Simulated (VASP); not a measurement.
# Te3W (Pm-3m) in VASP: vibrations by perturbation theory with PBEsol

Aim: the vibrations by perturbation theory of Te3W with PBEsol.

All numbers are computed with VASP 6.6.1; they aren't measurements. Logs are shortened: lines on timing, memory, paths and dates and some standing lists are left out, and cuts for length are marked.

### 1 The cell of the first run

It takes space group Pm-3m (No. 221, cubic). Conventional cell: a = 5.244 Å, b = 5.244 Å, c = 5.244 Å, α = 90.00°, β = 90.00°, γ = 90.00°. Te (site symmetry 4/mmm) has 2 W at 2.62 Å within 3.5 Å. W (site symmetry m-3m) has 6 Te at 2.62 Å within 3.5 Å.

### 2 Vibrations by perturbation theory, PBEsol

File INCAR:

```
SYSTEM = Te3W
PREC = Accurate
ENCUT = 520
EDIFF = 1E-8
ISMEAR = -1
SIGMA = 0.15
LREAL = .FALSE.
LASPH = .TRUE.
NELM = 80
ALGO = Normal
ISIF = 2
LWAVE = .FALSE.
LCHARG = .FALSE.
GGA = PS
IBRION = 8
NSW = 1
```

File KPOINTS:

```
Automatic mesh
0
G
  8 8 8
  0 0 0
```

File POSCAR:

```
Te3W
1.0
    5.2442408492      0.0000000000      0.0000000000
    0.0000000000      5.2442408492      0.0000000000
    0.0000000000      0.0000000000      5.2442408492
Te W
3 1
Direct
    0.0000000000      0.0000000000      0.5000000000
    0.0000000000      0.5000000000      0.0000000000
    0.5000000000      0.0000000000      0.0000000000
    0.0000000000      0.0000000000      0.0000000000
```

Potentials or basis: VASP PAW PBE potentials, release 64 (Te, W_sv).

The run is started by

```sh
cat potpaw_PBE.64/Te/POTCAR potpaw_PBE.64/W_sv/POTCAR > POTCAR
mpirun -np 1 vasp_std > vasp.out
```

OUTCAR:

```text
SYSTEM = Te3W
   PREC = Accurate
   ENCUT = 520
   EDIFF = 1E-8
   ISMEAR = -1
   LREAL = .FALSE.
   LASPH = .TRUE.
   NELM = 80
   ISIF = 2
   GGA = PS
   IBRION = 8
   NSW = 1

 ion  position               nearest neighbor table
   1  0.000  0.000  0.500-   4 2.62   4 2.62
   2  0.000  0.500  0.000-   4 2.62   4 2.62
   3  0.500  0.000  0.000-   4 2.62   4 2.62
   4  0.000  0.000  0.000-   1 2.62   2 2.62   3 2.62   1 2.62   2 2.62   3 2.62

  LATTYP: Found a simple cubic cell.
 ALAT       =     5.2442408492

  Lattice vectors:

 A1 = (   5.2442408492,   0.0000000000,   0.0000000000)
 A2 = (   0.0000000000,   5.2442408492,   0.0000000000)
 A3 = (   0.0000000000,   0.0000000000,   5.2442408492)

Analysis of symmetry for initial positions (statically):
=====================================================================
 Subroutine PRICEL returns:
 Original cell was already a primitive cell.

 Routine SETGRP: Setting up the symmetry group for a
 simple cubic supercell.

 Subroutine GETGRP returns: Found 48 space group operations
 (whereof 48 operations were pure point group operations)
 out of a pool of 48 trial point group operations.

The static configuration has the point symmetry O_h .

Analysis of symmetry for dynamics (positions and initial velocities):
=====================================================================
 Subroutine PRICEL returns:
 Original cell was already a primitive cell.

 Routine SETGRP: Setting up the symmetry group for a
 simple cubic supercell.

 Subroutine GETGRP returns: Found 48 space group operations
 (whereof 48 operations were pure point group operations)
 out of a pool of 48 trial point group operations.

The dynamic configuration has the point symmetry O_h .

 Subroutine INISYM returns: Found 48 space group operations
 (whereof 48 operations are pure point group operations),
 and found     1 'primitive' translations

----------------------------------------------------------------------------------------

                                     Primitive cell

  volume of cell :     144.2274

  direct lattice vectors                    reciprocal lattice vectors
     5.244240849  0.000000000  0.000000000     0.190685369  0.000000000  0.000000000
     0.000000000  5.244240849  0.000000000     0.000000000  0.190685369  0.000000000
     0.000000000  0.000000000  5.244240849     0.000000000  0.000000000  0.190685369

  length of vectors
     5.244240849  5.244240849  5.244240849     0.190685369  0.190685369  0.190685369

  position of ions in fractional coordinates (direct lattice)
     0.000000000  0.000000000  0.500000000
     0.000000000  0.500000000  0.000000000
     0.500000000  0.000000000  0.000000000
     0.000000000  0.000000000  0.000000000

  ion indices of the primitive-cell ions
   primitive index   ion index
                 1           1
                 2           2
                 3           3
                 4           4

----------------------------------------------------------------------------------------

[... 110 lines left out ...]

 Free energy of the ion-electron system (eV)
  ---------------------------------------------------
  ext. energy  EPLUGINS =         0.00000000
  ---------------------------------------------------
  free energy    TOTEN  =       -21.81690771 eV

  energy without entropy =      -21.56267841  energy(sigma->0) =      -21.68979306

 E-fermi :   4.4718     XC(G=0):  -8.5382

 val. band max:        4.4259208496   @ k =   0.0000   0.0000   0.0000
 cond. band min:       4.5546754239   @ k =   0.2500   0.2500   0.2500
 fundamental gap:      0.1287545743
 Fermi energy:         4.4717803268

 k-point     1 :       0.0000    0.0000    0.0000
  band No.  band energies     occupation
      1     -70.4151      2.00000
      2     -34.6733      2.00000
      3     -34.6733      2.00000
      4     -34.6733      2.00000
      5      -8.4229      2.00000
      6      -6.5419      2.00000
[... 541 lines left out ...]
     19       5.5956      0.00111
     20       6.1147      0.00004

 [... further k-points ...]

------------------------ aborting loop because EDIFF is reached ----------------------------------------

  FORCE on cell =-STRESS in cart. coord.  units (eV):
  Direction    XX          YY          ZZ          XY          YZ          ZX
  --------------------------------------------------------------------------------------
  -------------------------------------------------------------------------------------
  Total        1.8278054      1.8278054      1.8278054     -0.0000000     -0.0000000      0.0000000
  in kB       20.3045170     20.3045170     20.3045170     -0.0000000     -0.0000000      0.0000000
  external PRESSURE =      20.3045170 kB  Pullay stress =       0.0000000 kB

 VOLUME and BASIS-vectors are now :
 -----------------------------------------------------------------------------
  energy-cutoff  :      520.00
  volume of cell :      144.23
      direct lattice vectors                 reciprocal lattice vectors
     5.244240849  0.000000000  0.000000000     0.190685369  0.000000000  0.000000000
     0.000000000  5.244240849  0.000000000     0.000000000  0.190685369  0.000000000
     0.000000000  0.000000000  5.244240849     0.000000000  0.000000000  0.190685369

 POSITION                                       TOTAL-FORCE (eV/Angst)
 -----------------------------------------------------------------------------------
      0.00000      0.00000      2.62212         0.000000      0.000000      0.000000
      0.00000      2.62212      0.00000         0.000000      0.000000      0.000000
      2.62212      0.00000      0.00000         0.000000      0.000000      0.000000
      0.00000      0.00000      0.00000         0.000000      0.000000      0.000000
 -----------------------------------------------------------------------------------
    total drift:                               -0.000000     -0.000000     -0.000000

  FREE ENERGIE OF THE ION-ELECTRON SYSTEM (eV)
  ---------------------------------------------------
  free  energy   TOTEN  =       -21.8169077149 eV

  energy  without entropy=      -21.5626784146  energy(sigma->0) =      -21.68979306

[... ionic steps 2 to 12 ...]

--------------------------------------- Ionic step       13  -------------------------------------------

 Free energy of the ion-electron system (eV)
  ---------------------------------------------------
  ---------------------------------------------------
  free energy    TOTEN  =        -0.33889855 eV

  energy without entropy =       -0.33889864

------------------------ aborting loop because EDIFF is reached ----------------------------------------

 INTERNAL STRAIN TENSOR  FOR ION    4  DIRECTION 1   (eV/Angst):
 -----------------------------------------------------------------------------
    -0.11246 -0.00000 -0.00000
     0.00000  0.06894  0.00000
     0.00000  0.00000  0.06894

 INTERNAL STRAIN TENSOR FOR ION    4 for displacements in x,y,z  (eV/Angst):
          X           Y           Z          XY          YZ          ZX
  --------------------------------------------------------------------------------
  x     0.00000     0.00000     0.00000     0.00000     0.00000     0.00000
  y     0.00000     0.00000     0.00000     0.00000     0.00000     0.00000
  z     0.00000     0.00000     0.00000     0.00000     0.00000     0.00000

 SECOND DERIVATIVES (NOT SYMMETRIZED)
 ------------------------------------
               1X          1Y          1Z          2X          2Y          2Z          3X          3Y          3Z          4X          4Y          4Z
  1X     0.496958    0.000000    0.000000   -0.206288    0.000000    0.000000    2.601255    0.000000    0.000000   -2.891925    0.000000    0.000000
  1Y     0.000000    0.496958    0.000000    0.000000    2.601255    0.000000    0.000000   -0.206288    0.000000    0.000000   -2.891925    0.000000
  1Z     0.000000    0.000000  -15.406087   -0.000000   -0.000000    2.595860    0.000000   -0.000000    2.595860    0.000000    0.000000   10.214368
  2X    -0.206288    0.000000    0.000000    0.496958    0.000000    0.000000    2.601255    0.000000    0.000000   -2.891925    0.000000    0.000000
  2Y    -0.000000    2.595860    0.000000    0.000000  -15.406087    0.000000   -0.000000    2.595860   -0.000000   -0.000000   10.214368    0.000000
  2Z     0.000000    0.000000    2.601255    0.000000    0.000000    0.496958    0.000000    0.000000   -0.206288    0.000000    0.000000   -2.891925
  3X     2.595860   -0.000000   -0.000000    2.595860   -0.000000    0.000000  -15.406087    0.000000    0.000000   10.214368   -0.000000    0.000000
  3Y     0.000000   -0.206288    0.000000    0.000000    2.601255    0.000000    0.000000    0.496958    0.000000    0.000000   -2.891925    0.000000
  3Z     0.000000    0.000000    2.601255    0.000000    0.000000   -0.206288    0.000000    0.000000    0.496958    0.000000    0.000000   -2.891925
  4X    -2.884105    0.000000    0.000000   -2.884105    0.000000   -0.000000   10.206954    0.000000    0.000000   -4.438744    0.000000   -0.000000
  4Y    -0.000000   -2.884105    0.000000    0.000000   10.206954    0.000000    0.000000   -2.884105   -0.000000   -0.000000   -4.438744   -0.000000
  4Z     0.000000    0.000000   10.206954    0.000000    0.000000   -2.884105    0.000000   -0.000000   -2.884105    0.000000   -0.000000   -4.438744

 Eigenvectors and eigenvalues of the dynamical matrix
 ----------------------------------------------------

   1 f  =    6.319569 THz    39.707021 2PiTHz  210.798122 cm-1    26.135624 meV
             X         Y         Z           dx          dy          dz
      0.000000  0.000000  2.622120    -0.157712   -0.003809   -0.000000
      0.000000  2.622120  0.000000    -0.157712    0.020811   -0.000000
      2.622120  0.000000  0.000000     0.861673   -0.003809   -0.000000
      0.000000  0.000000  0.000000    -0.455182   -0.010993    0.000000
[... 71 lines left out ...]
  12 f/i=    2.254958 THz    14.168320 2PiTHz   75.217310 cm-1     9.325754 meV
             X         Y         Z           dx          dy          dz
      0.000000  0.000000  2.622120    -0.426273    0.261552    0.003496
      0.000000  2.622120  0.000000    -0.426273   -0.093178   -0.009814
      2.622120  0.000000  0.000000     0.151860    0.261552   -0.009814
      0.000000  0.000000  0.000000     0.582866   -0.357635    0.013419

--------------------------------------------------------------------------------------------------------

 ELASTIC MODULI CONTR FROM IONIC RELAXATION (kBar)
 Direction    XX          YY          ZZ          XY          YZ          ZX
 --------------------------------------------------------------------------------
 XX           0.0000      0.0000      0.0000      0.0000      0.0000      0.0000
 YY           0.0000      0.0000      0.0000      0.0000      0.0000      0.0000
 ZZ           0.0000      0.0000      0.0000      0.0000      0.0000      0.0000
 XY           0.0000      0.0000      0.0000      0.0000      0.0000      0.0000
 YZ           0.0000      0.0000      0.0000      0.0000      0.0000      0.0000
 ZX           0.0000      0.0000      0.0000      0.0000      0.0000      0.0000
 --------------------------------------------------------------------------------
```

It took 20 min on 1 thread of Intel Xeon 6975P-C (Granite Rapids), shared host; peak memory 0.85 GiB.

Results:

- Highest phonon frequency at Γ, LO-TO splitting left out: 211 cm⁻¹
- Most unstable mode: 75i cm⁻¹

Phonon frequencies in cm⁻¹ (negative: imaginary):
```
              q point                                frequencies
(0.000, 0.000, 0.000)  -75 -75 -75 -39 -39 -39 0 0 0 211 211 211
```

Caveat: the cell stands under pressure or tension, which shifts response properties; some modes are imaginary; the PAW data sets were made with another functional, which shifts forces and pressure a little; spin-orbit coupling is left out, which moves the levels of the heavy elements.

A second look at the settings:

There is a warning in the output of the VASP run above:

```
Your highest band is occupied at some k-points! Unless you are
performing a calculation for an insulator or semiconductor, without
unoccupied bands, you have included TOO FEW BANDS!! Please increase
the parameter NBANDS in file INCAR to ensure that the highest band
is unoccupied at all k-points. It is always recommended to include
a few unoccupied bands to accelerate the convergence of
molecular-dynamics runs (even for insulators or semiconductors),
since the presence of unoccupied bands improves wavefunction
prediction and helps to suppress 'band-crossings'.
```

With 20 bands the highest one wasn't always empty. A run without an empty band can't tell whether further states should be occupied, and if they should, its results are off.

So the calculation was run again with this line in the INCAR, all else as before:

```
NBANDS = 28
```

The warning no longer appears.

|  | first run | second run |
| --- | --- | --- |
| lowest mode of the calculated cell (cm⁻¹) | -75 | -75 |
| highest mode of the calculated cell (cm⁻¹) | 211 | 211 |

A negative frequency stands for an imaginary one. Here the values hardly move, which could only be known by checking.

Both runs used VASP 6.6.1, the later one in a build with local bug fixes. The second took 12 min on one core of an Intel Xeon 6975P-C, on a shared host.
